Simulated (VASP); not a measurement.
# NaF (Fm-3m) in VASP: a series of runs

Runs on NaF. Level: r2SCAN. Tasks: relaxation of cell and atoms.

Program: VASP 6.6.1. These are calculated values, not measurements. Logs are shortened: lines on timing, memory, paths and dates and some standing lists are left out, and cuts for length are marked.

### 1 The cell of the first run

The structure is cubic, space group Fm-3m (No. 225). The conventional cell has a = 4.640 Å, b = 4.640 Å, c = 4.640 Å, α = 90.00°, β = 90.00°, γ = 90.00°. Within 3.1 Å of Na (site symmetry m-3m) lie 6 F at 2.32 Å. F (site symmetry m-3m) has 6 Na at 2.32 Å within 3.1 Å.

### 2 Relaxation of cell and atoms, r2SCAN

Contents of POSCAR:

```
NaF
1.0
    2.3200000000      2.3200000000      0.0000000000
   -2.3200000000      2.3200000000      0.0000000000
    0.0000000000      2.3200000000      2.3200000000
Na F
1 1
Direct
    0.0000000000      0.0000000000      0.0000000000
    0.5000000000      0.5000000000      0.0000000000
```

Contents of INCAR.step1:

```
PREC = Accurate
ENCUT = 660
ISMEAR = -1
SIGMA = 0.05
LREAL = F
LASPH = T
NELM = 120
GGA = PE
ALGO = Normal
EDIFF = 1E-5
LWAVE = T
LCHARG = F
GGA_COMPAT = F
IBRION = 2
ISIF = 3
EDIFFG = -0.005
NELMIN = 4
NSW = 100
```

Contents of INCAR.step2:

```
PREC = Accurate
ENCUT = 660
EDIFF = 1E-7
ISMEAR = -1
SIGMA = 0.05
LREAL = F
LASPH = T
NELM = 120
ALGO = Normal
ISIF = 3
LWAVE = F
LCHARG = F
METAGGA = R2SCAN
LMIXTAU = T
IBRION = 2
NSW = 100
EDIFFG = -0.002
ISTART = 1
GGA_COMPAT = F
NELMIN = 4
```

Contents of KPOINTS:

```
Automatic mesh
0
Gamma
  12 12 12
```

Potentials or basis: VASP PAW PBE potentials, release 64 (Na_sv, F).

Run with:

```sh
$ cat potpaw_PBE.64/Na_sv/POTCAR potpaw_PBE.64/F/POTCAR > POTCAR
$ cp INCAR.step1 INCAR
$ mpirun -np 1 vasp_std > vasp.out
$ cp INCAR.step2 INCAR
$ mpirun -np 1 vasp_std > vasp.out
```

OUTCAR:

```text
PREC = Accurate
   ENCUT = 660
   EDIFF = 1E-7
   ISMEAR = -1
   LREAL = F
   LASPH = T
   NELM = 120
   ISIF = 3
   METAGGA = R2SCAN
   IBRION = 2
   NSW = 100
   EDIFFG = -0.002
   ISTART = 1
   NELMIN = 4

 ion  position               nearest neighbor table
   1  0.000  0.000  0.000-
   2  0.500  0.500  0.000-

  LATTYP: Found a face centered cubic cell.
 ALAT       =     4.6400000000

  Lattice vectors:

 A1 = (   0.0000000000,   2.3200000000,   2.3200000000)
 A2 = (   2.3200000000,   0.0000000000,   2.3200000000)
 A3 = (   2.3200000000,   2.3200000000,   0.0000000000)

Analysis of symmetry for initial positions (statically):
=====================================================================
 Subroutine PRICEL returns:
 Original cell was already a primitive cell.

 Routine SETGRP: Setting up the symmetry group for a
 face centered cubic supercell.

 Subroutine GETGRP returns: Found 48 space group operations
 (whereof 48 operations were pure point group operations)
 out of a pool of 48 trial point group operations.

The static configuration has the point symmetry O_h .

Analysis of symmetry for dynamics (positions and initial velocities):
=====================================================================
 Subroutine PRICEL returns:
 Original cell was already a primitive cell.

 Routine SETGRP: Setting up the symmetry group for a
 face centered cubic supercell.

 Subroutine GETGRP returns: Found 48 space group operations
 (whereof 48 operations were pure point group operations)
 out of a pool of 48 trial point group operations.

The dynamic configuration has the point symmetry O_h .

 Subroutine INISYM returns: Found 48 space group operations
 (whereof 48 operations are pure point group operations),
 and found     1 'primitive' translations

----------------------------------------------------------------------------------------

                                     Primitive cell

  volume of cell :      24.9743

  direct lattice vectors                    reciprocal lattice vectors
     2.320000000  2.320000000  0.000000000     0.215517241  0.215517241 -0.215517241
    -2.320000000  2.320000000  0.000000000    -0.215517241  0.215517241 -0.215517241
     0.000000000  2.320000000  2.320000000     0.000000000  0.000000000  0.431034483

  length of vectors
     3.280975465  3.280975465  3.280975465     0.373286812  0.373286812  0.431034483

  position of ions in fractional coordinates (direct lattice)
     0.000000000  0.000000000  0.000000000
     0.500000000  0.500000000  0.000000000

  ion indices of the primitive-cell ions
   primitive index   ion index
                 1           1
                 2           2

----------------------------------------------------------------------------------------

 KPOINTS: Automatic mesh

Automatic generation of k-mesh.
 Grid dimensions read from file:
 generate k-points for:   12   12   12

 Generating k-lattice:

  Cartesian coordinates                     Fractional coordinates (reciprocal lattice)
     0.017959770  0.017959770 -0.017959770     0.083333333  0.000000000  0.000000000
    -0.017959770  0.017959770 -0.017959770     0.000000000  0.083333333  0.000000000
     0.000000000  0.000000000  0.035919540     0.000000000  0.000000000  0.083333333

  Length of vectors
     0.031107234  0.031107234  0.035919540

  Shift w.r.t. Gamma in fractional coordinates (k-lattice)
     0.000000000  0.000000000  0.000000000

 Subroutine IBZKPT returns following result:
 ===========================================

 Found     72 irreducible k-points:

 Following reciprocal coordinates:
            Coordinates               Weight
  0.000000  0.000000  0.000000      1.000000
  0.083333  0.000000  0.000000      8.000000
  0.166667  0.000000  0.000000      8.000000
  0.250000  0.000000  0.000000      8.000000
  0.333333  0.000000  0.000000      8.000000
  0.416667  0.000000  0.000000      8.000000
[... 16 lines left out ...]
  0.500000  0.166667  0.000000     24.000000
 -0.416667  0.166667  0.000000     24.000000
 [... further k-points ...]
   k-points           NKPTS =     72   k-points in BZ     NKDIM =     72   number of bands    NBANDS=     12
   number of dos      NEDOS =    301   number of ions     NIONS =      2
   total plane-waves  NPLWV =  21952
   dimension x,y,z NGX =    28 NGY =   28 NGZ =   28
   dimension x,y,z NGXF=    56 NGYF=   56 NGZF=   56
   ions per type =               1   1
   NGX,Y,Z   is equivalent  to a cutoff of  14.19, 14.19, 14.19 a.u.
   NGXF,Y,Z  is equivalent  to a cutoff of  28.38, 28.38, 28.38 a.u.
 SYSTEM =  unknown system
   PREC   = accura    normal or accurate (medium, high low for compatibility)
   ISTART =      1    job   : 0-new  1-cont  2-samecut
   ICHARG =      0    charge: 1-file 2-atom 10-const
   ISPIN  =      1    spin polarized calculation?
   LNONCOLLINEAR =      F non collinear calculations
   LSORBIT =      F    spin-orbit coupling
   LASPH  =      T    aspherical Exc in radial PAW
   ENCUT  =  660.0 eV  48.51 Ry    6.96 a.u.   6.87  6.87  6.87*2*pi/ulx,y,z
   NELM   =    120;   NELMIN=  4; NELMDL=  0     # of ELM steps
   EDIFF  = 0.1E-06   stopping-criterion for ELM
   LREAL  =      F    real-space projection
   EDIFFG = -.2E-02   stopping-criterion for IOM
   NSW    =    100    number of steps for IOM
   IBRION =      2    ionic relax: 0-MD 1-quasi-New 2-CG
   NFREE  =      1    steps in history (QN), initial steepest desc. (CG)
   ISIF   =      3    stress and relaxation
   ISYM   =      2    0-nonsym 1-usesym 2-fastsym
   POTIM  = 0.5000    time-step for ionic-motion
   TEBEG  =    0.0;   TEEND  =   0.0 temperature during run
   PSTRESS=    0.0 pullay stress
   NELECT =      16.0000    total number of electrons
   NUPDOWN=      -1.0000    fix difference up-down
   EMIN   =  10.00;   EMAX   =-10.00  energy-range for DOS
   EFERMI =   0.00;   METHOD = LEGACY
   ISMEAR =    -1;   SIGMA  =   0.05  broadening in eV -4-tet -1-fermi 0-gaus
   EFERMI_NEDOS =   21; number of points for ismear=-14 and -15
   IALGO  =     38    algorithm
   IMIX   =      4    mixing-type and parameters
     AMIX     =   0.40;   BMIX     =  1.00
     AMIX_MAG =   1.60;   BMIX_MAG =  1.00
  volume/ion in A,a.u.               =      12.49        84.27
  Fermi-wavevector in a.u.,A,eV,Ry     =   1.411292  2.666955 27.099333  1.991745
  Thomas-Fermi vector in A             =   2.533158
   LORBIT       =      0    0 simple, 1 ext, 2 COOP (PROOUT), +10 PAW based schemes
   METAGGA = R2SCAN    functional components
   LHFCALC =     F    Hartree Fock is set to
   AEXX    =    0.0000 exact exchange contribution
   IVDW    =     0    specifies the selected vdW correction
   LEPSILON=     F    determine dielectric tensor
   LRPA    =     F    only Hartree local field effects (RPA)
 conjugate gradient relaxation of ions
 non-spin polarized calculation
  energy-cutoff  :      660.00
  volume of cell :       24.97
 maximum number of plane-waves:       982
   NGX = 13   NGY = 13   NGZ = 13

--------------------------------------- Ionic step        1  -------------------------------------------

 number of electron      16.0000008 magnetization

 Free energy of the ion-electron system (eV)
  ---------------------------------------------------
  ext. energy  EPLUGINS =         0.00000000
  ---------------------------------------------------
  free energy    TOTEN  =       -12.56551097 eV

  energy without entropy =      -12.56551097  energy(sigma->0) =      -12.56551097

 E-fermi :  -1.2586     XC(G=0):  -9.5306

 val. band max:       -2.3490092113   @ k =   0.0000   0.0000   0.0000
 cond. band min:       4.7568874476   @ k =   0.0000   0.0000   0.0000
 fundamental gap:      7.1058966589
 Fermi energy:        -1.2586061263

 k-point     1 :       0.0000    0.0000    0.0000
  band No.  band energies     occupation
      1     -51.4516      2.00000
      2     -22.6324      2.00000
      3     -21.8246      2.00000
      4     -21.8246      2.00000
      5     -21.8246      2.00000
      6      -2.3490      2.00000
      7      -2.3490      2.00000
      8      -2.3490      2.00000
      9       4.7569      0.00000
     10      17.7003      0.00000
     11      17.7003      0.00000
     12      17.7003      0.00000

 k-point     2 :       0.0833    0.0000    0.0000
  band No.  band energies     occupation
      1     -51.4509      2.00000
      2     -22.6711      2.00000
      3     -21.8251      2.00000
      4     -21.8251      2.00000
      5     -21.7781      2.00000
      6      -2.4811      2.00000
      7      -2.3662      2.00000
      8      -2.3662      2.00000
      9       5.0060      0.00000
     10      16.6034      0.00000
     11      17.8150      0.00000
     12      17.8150      0.00000
[... 379 lines left out ...]
 VOLUME and BASIS-vectors are now :
 -----------------------------------------------------------------------------
  energy-cutoff  :      660.00
  volume of cell :       23.39
      direct lattice vectors                 reciprocal lattice vectors
     2.269867305  2.269867305 -0.000000000     0.220277194  0.220277194 -0.220277194
    -2.269867305  2.269867305 -0.000000000    -0.220277194  0.220277194 -0.220277194
     0.000000000  2.269867305  2.269867305     0.000000000  0.000000000  0.440554387

 POSITION                                       TOTAL-FORCE (eV/Angst)
 -----------------------------------------------------------------------------------
      2.26987      2.26987     -0.00000        -0.000000      0.000000      0.000000
      0.00000      2.26987     -0.00000         0.000000     -0.000000      0.000000
 -----------------------------------------------------------------------------------
    total drift:                               -0.000000     -0.000000     -0.000000

  FREE ENERGIE OF THE ION-ELECTRON SYSTEM (eV)
  ---------------------------------------------------
  free  energy   TOTEN  =       -12.5957102490 eV

  energy  without entropy=      -12.5957102490  energy(sigma->0) =      -12.59571025

--------------------------------------- Ionic step        3  -------------------------------------------

 number of electron      16.0000010 magnetization

 Free energy of the ion-electron system (eV)
  ---------------------------------------------------
  ext. energy  EPLUGINS =         0.00000000
  ---------------------------------------------------
  free energy    TOTEN  =       -12.59575607 eV

  energy without entropy =      -12.59575607  energy(sigma->0) =      -12.59575607

 E-fermi :  -0.8723     XC(G=0):  -9.8909

 val. band max:       -2.0246161213   @ k =   0.0000   0.0000   0.0000
 cond. band min:       5.4806449293   @ k =   0.0000   0.0000   0.0000
 fundamental gap:      7.5052610506
 Fermi energy:        -0.8723164361

 k-point     1 :       0.0000    0.0000    0.0000
  band No.  band energies     occupation
      1     -50.9327      2.00000
      2     -22.4224      2.00000
      3     -21.3030      2.00000
      4     -21.3030      2.00000
      5     -21.3030      2.00000
      6      -2.0246      2.00000
      7      -2.0246      2.00000
      8      -2.0246      2.00000
      9       5.4806      0.00000
     10      18.5360      0.00000
     11      18.5360      0.00000
     12      18.5360      0.00000

 k-point     2 :       0.0833    0.0000    0.0000
  band No.  band energies     occupation
      1     -50.9316      2.00000
      2     -22.4580      2.00000
      3     -21.3038      2.00000
      4     -21.3038      2.00000
      5     -21.2577      2.00000
      6      -2.1693      2.00000
      7      -2.0444      2.00000
      8      -2.0444      2.00000
      9       5.7424      0.00000
     10      17.4218      0.00000
     11      18.6640      0.00000
     12      18.6640      0.00000
[... 343 lines left out ...]
 VOLUME and BASIS-vectors are now :
 -----------------------------------------------------------------------------
  energy-cutoff  :      660.00
  volume of cell :       23.33
      direct lattice vectors                 reciprocal lattice vectors
     2.267880467  2.267880467 -0.000000000     0.220470174  0.220470174 -0.220470174
    -2.267880467  2.267880467 -0.000000000    -0.220470174  0.220470174 -0.220470174
     0.000000000  2.267880467  2.267880467     0.000000000  0.000000000  0.440940347

 POSITION                                       TOTAL-FORCE (eV/Angst)
 -----------------------------------------------------------------------------------
     -0.00000      0.00000     -0.00000         0.000000      0.000000      0.000000
      0.00000      4.53576      2.26788        -0.000000     -0.000000      0.000000
 -----------------------------------------------------------------------------------
    total drift:                               -0.000000     -0.000000      0.000000

  FREE ENERGIE OF THE ION-ELECTRON SYSTEM (eV)
  ---------------------------------------------------
  free  energy   TOTEN  =       -12.5957560733 eV

  energy  without entropy=      -12.5957560733  energy(sigma->0) =      -12.59575607

 reached required accuracy - stopping structural energy minimisation
```

It took 3.1 min on 1 thread of Intel Xeon 6975P-C (Granite Rapids), shared host; peak memory 0.17 GiB.

No test shows these settings to be converged.

What came out:

| Quantity | Value |
| --- | --- |
| Free energy | -12.5958 eV |
| Relaxed volume | 11.66 Å³/atom |
| Relaxed cell | a = 3.207 Å, b = 3.207 Å, c = 3.207 Å, α = 60.00°, β = 60.00°, γ = 90.00° |
| Space group after relaxing (to 0.1 Å) | Fm-3m (No. 225) |
| Energy gained by relaxing | 15.1 meV/atom |
| Ionic steps | 3 |
| Band gap on the k mesh | 7.51 eV |

Caveat: the cutoff is under 1.25 times the usual one of these potentials, so pressure, stress and relaxed cells hold a basis-set (Pulay) error; the PAW data sets were made with another functional, which shifts forces and pressure a little.

### 3 Relaxation of cell and atoms, r2SCAN

POSCAR is that of step 2.

Edit INCAR.step1 of step 2 so:

```diff
@@ -1,3 +1,3 @@
 PREC = Accurate
-ENCUT = 660
+ENCUT = 970
 ISMEAR = -1
```

Edit INCAR.step2 of step 2 so:

```diff
@@ -1,3 +1,3 @@
 PREC = Accurate
-ENCUT = 660
+ENCUT = 970
 EDIFF = 1E-7
```

KPOINTS is that of step 2.

Potentials or basis: VASP PAW PBE potentials, release 64 (Na_sv, F).

Run with:

```sh
$ cat potpaw_PBE.64/Na_sv/POTCAR potpaw_PBE.64/F/POTCAR > POTCAR
$ cp INCAR.step1 INCAR
$ mpirun -np 1 vasp_std > vasp.out
$ cp INCAR.step2 INCAR
$ mpirun -np 1 vasp_std > vasp.out
```

Run time: 9 min. Hardware: 1 thread of Intel Xeon Platinum 8488C (Sapphire Rapids), shared host; peak memory 0.24 GiB.

It converged, with:

```yaml
Free_energy: -12.5772 eV
Relaxed_volume: 12.00 Å³/atom
Relaxed_cell: a = 3.237 Å, b = 3.237 Å, c = 3.237 Å, α = 60.00°, β = 60.00°, γ = 90.00°
Space_group_after_relaxing_to_0.1_Å: Fm-3m (No. 225)
Energy_gained_by_relaxing: 3.3 meV/atom
Ionic_steps: 4
Pressure_after_relaxing: 0.0 GPa
Band_gap_on_the_k_mesh: 7.34 eV
```

The path:
| step | energy change (eV) | largest force (eV/Å) | pressure (GPa) | volume (Å³) |
| --- | --- | --- | --- | --- |
| 1 | 0.0000 | 0.0000 | -2.07 | 24.97 |
| 2 | -0.0054 | 0.0000 | -0.91 | 24.40 |
| 3 | -0.0066 | 0.0000 | -0.04 | 24.01 |
| 4 | -0.0066 | 0.0000 | 0.00 | 23.99 |

Final structure:
```
Na F
1.0
     2.28915    2.28915    0.00000
    -2.28915    2.28915    0.00000
     0.00000    2.28915    2.28915
Na F
1 1
Direct
  0.00000 0.00000 0.00000
  0.50000 0.50000 0.00000
```

Levels at points of the mesh, in eV from the valence-band top:
| k point | band 6 | band 7 | band 8 | band 9 | band 10 | band 11 |
| --- | --- | --- | --- | --- | --- | --- |
| (0.00, 0.00, 0.00) | 0.00 | 0.00 | 0.00 | 7.34 | 20.35 | 20.35 |
| (0.50, 0.00, 0.00) | -1.63 | -0.27 | -0.27 | 11.85 | 13.77 | 21.78 |
| (0.50, 0.50, 0.00) | -1.32 | -0.42 | -0.42 | 14.24 | 14.37 | 15.20 |

Caveat: the PAW data sets were made with another functional, which shifts forces and pressure a little.

A second look at the settings:

There is a fault in the input of one of the VASP runs behind these results (NaF, r2SCAN, 12×12×12 mesh, Na_sv). ENCUT = 660 eV leaves little margin over the default cutoff (ENMAX) of the Na_sv potential. An incomplete basis shows most in the stress, where it acts as a false pressure (Pulay stress), and so also in a relaxed cell. The usual choice for stresses is about 1.3 times the largest ENMAX.

So the calculation was run again with this line in the INCAR, all else as before:

```
ENCUT = 840
```

|  | first run | second run |
| --- | --- | --- |
| relaxed volume per atom (Å³) | 11.66 | 12.06 |
| relaxed length of the first cell vector (Å) | 3.207 | 3.243 |
| gap on the k mesh (eV) | 7.51 | 7.31 |

With the change the relaxed volume per atom grows by 0.40 Å³ (3.4 %) and the gap falls by 0.20 eV. As far as this setting goes, the second run's values are the better ones. The other settings and the input cell are as before, and weren't tested.

Both runs used VASP 6.6.1, the later one in a build with local bug fixes that don't change this comparison. The second took 5.2 min on one core of an Intel Xeon 6975P-C, on a shared host.
